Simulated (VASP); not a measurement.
Crystal: MgO.

```
Mg O
1.0
     3.28559    0.00000    0.00000
    -1.64279    2.84540    0.00000
     0.00000    0.00000    4.94944
Mg O
2 2
Direct
  0.66667 0.33333 0.50216
  0.33333 0.66667 0.00216
  0.66667 0.33333 0.90244
  0.33333 0.66667 0.40244
```

This cell differs from its parent crystal: volume scaled by 0.98.

Base run:

* Program: VASP 6.6.1
* Functional: LDA
* Potentials or basis: VASP PAW LDA potentials, release 64 (Mg, O)
* Cutoff: 520 eV
* k mesh: 9 × 9 × 6
* Occupations: fermi-dirac, width 0.05 eV
* Spin: no spin polarisation

Its results: band gap on the k mesh 3.47 eV, direct; pressure -3.0 GPa; largest force 0.027 eV/Å.

**Question.** The run is repeated on the same cell with these changes: potentials or basis from VASP PAW LDA potentials, release 64 (Mg, O) to VASP PAW LDA potentials, release 64 (Mg_sv, O); cutoff from 520 eV to 600 eV; further incar settings from ALGO = Normal; EDIFF = 1e-06; NBANDS = 16 to ALGO = Normal; EDIFF = 1e-06; NBANDS = 24; valence electrons from 16 to 32. What comes out?

**Answer.** Band gap on the k mesh 3.48 eV, direct; pressure -1.6 GPa; largest force 0.013 eV/Å.

Caveats: the cutoff is under 1.25 times the usual one of these potentials, so pressure, stress and relaxed cells hold a basis-set (Pulay) error (some runs).

A k mesh can miss the band edges.

A second look at the settings:

There is a fault in the input of one of the VASP runs behind these results (MgO, LDA, 9×9×6 mesh, Mg_sv). ENCUT = 600 eV leaves little margin over the default cutoff (ENMAX) of the Mg_sv potential. An incomplete basis shows most in the stress, where it acts as a false pressure (Pulay stress), and so also in a relaxed cell. The usual choice for stresses is about 1.3 times the largest ENMAX.

The run was repeated with this line in the INCAR, and nothing else changed:

```
ENCUT = 650
```

|  | first run | second run |
| --- | --- | --- |
| pressure (GPa) | -1.59 | -1.91 |
| gap on the k mesh (eV) | 3.48 | 3.48 |
| largest force on an atom (eV/Å) | 0.013 | 0.011 |

With the change the pressure falls by 0.32 GPa. As far as this setting goes, the second run's values are the better ones. The other settings and the input cell are as before, and weren't tested.

Both runs used VASP 6.6.1, the later one in a build with local bug fixes that don't change this comparison. The second took 25 s on one core of an Intel Xeon 6975P-C, on a shared host.

Launch command of the runs: `mpirun -np 1 vasp_std > vasp.out`
